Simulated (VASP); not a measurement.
Write the native input for VASP 6.6.1 that does the following.

| Property | Result |
| --- | --- |
| Task | relaxation of cell and atoms |
| Functional | PBE |
| Potentials or basis | VASP PAW PBE potentials, release 64 (Pb_d, O, Se) |
| Cutoff | 800 eV |
| k mesh | 12 × 12 × 1 |
| Occupations | fermi-dirac, width 0.02 eV |
| Spin | no spin polarisation |
| Dipole correction | yes |
| Further INCAR settings | ALGO = Normal; EDIFF = 1e-07; AMIX = 0.1; BMIX = 0.0001; NELMDL = -8; IBRION = 2; EDIFFG = -0.005; NSW = 80; ISIF = 3 |

The structure of PbSeO lies in POSCAR:

```
PbSeO
1.0
    3.1664408350      0.0000000000      0.0000000000
   -1.5832204175      2.7422182027      0.0000000000
    0.0000000000      0.0000000000     18.0000000000
Pb O Se
1 1 1
Direct
    0.3333333333      0.6666666667      0.5000000000
    0.6666666667      0.3333333333      0.5858789728
    0.6666666667      0.3333333333      0.4141210272
```

These files were run (other wordings do the same):

INCAR

```
PREC = Accurate ; ENCUT = 800
EDIFF = 1E-7 ; ISMEAR = -1
SIGMA = 0.02 ; LREAL = F
LASPH = T ; NELM = 300
ALGO = Normal ; ISIF = 3
LWAVE = F ; LCHARG = F
LDIPOL = T ; IDIPOL = 3
DIPOL = 0.5 0.5 0.500 ; GGA = PE
IBRION = 2 ; NSW = 80
EDIFFG = -0.005 ; GGA_COMPAT = F
NELMIN = 4 ; NELMDL = -8
AMIX = 0.1 ; BMIX = 1E-4
AMIX_MAG = 0.4 ; BMIX_MAG = 1E-4
KPAR = 4
```

KPOINTS

```
regular mesh
0
Gamma
  12 12 1
```

Potentials or basis: VASP PAW PBE potentials, release 64 (Pb_d, O, Se).

Launch:

```bash
$ cat potpaw_PBE.64/Pb_d/POTCAR potpaw_PBE.64/O/POTCAR potpaw_PBE.64/Se/POTCAR > POTCAR
$ mpirun -np 4 vasp_std > vasp.out
```

Results of the run:

```json
{
 "Relaxed cell": "a = 3.560 Å, b = 3.560 Å, c = 14.968 Å, α = 90.00°, β = 90.00°, γ = 120.00°",
 "Space group after relaxing (to 0.1 Å)": "P3m1 (No. 156)",
 "Energy gained by relaxing": "1254.7 meV/atom",
 "Ionic steps": "63",
 "Band gap on the k mesh": "zero (bands 13 and 14 overlap by 1.02 eV)"
}
```

Caveat: the relaxation moved the vacuum too, so the length across it says nothing of the material; a cell axis changed by over 15 % at a fixed basis, so the end point is rough; spin-orbit coupling is left out, which moves the levels of the heavy elements.

Run time: 26 min on 4 MPI ranks on AMD EPYC 7R13 Processor (Zen 3), on a shared host, peak memory 0.51 GiB a rank.

Follow-up:

A setting needs another look in the VASP run above. ISIF = 3 relaxes the whole cell, including the vector across the vacuum. That length has no physical value to relax to, so the relaxed volume means nothing, and if the vacuum shrinks the periodic images begin to interact. Only the in-plane vectors should relax.

So the calculation was run again with this line in the INCAR, all else as before:

```
LATTICE_CONSTRAINTS = .TRUE. .TRUE. .FALSE.
```

|  | first run | second run |
| --- | --- | --- |
| length of the vector across the vacuum (Å) | 14.968 | 18.000 |
| relaxed length of the first cell vector (Å) | 3.560 | 3.557 |
| relaxed length of the second cell vector (Å) | 3.560 | 3.557 |

The first run's third vector and volume are artefacts of the relaxation. The in-plane vectors differ by up to 0.003 Å between the runs.

Both runs used VASP 6.6.1, the later one in a build with local bug fixes that don't change this comparison. The second took 29 min on one core of an Intel Xeon 6975P-C, on a shared host.
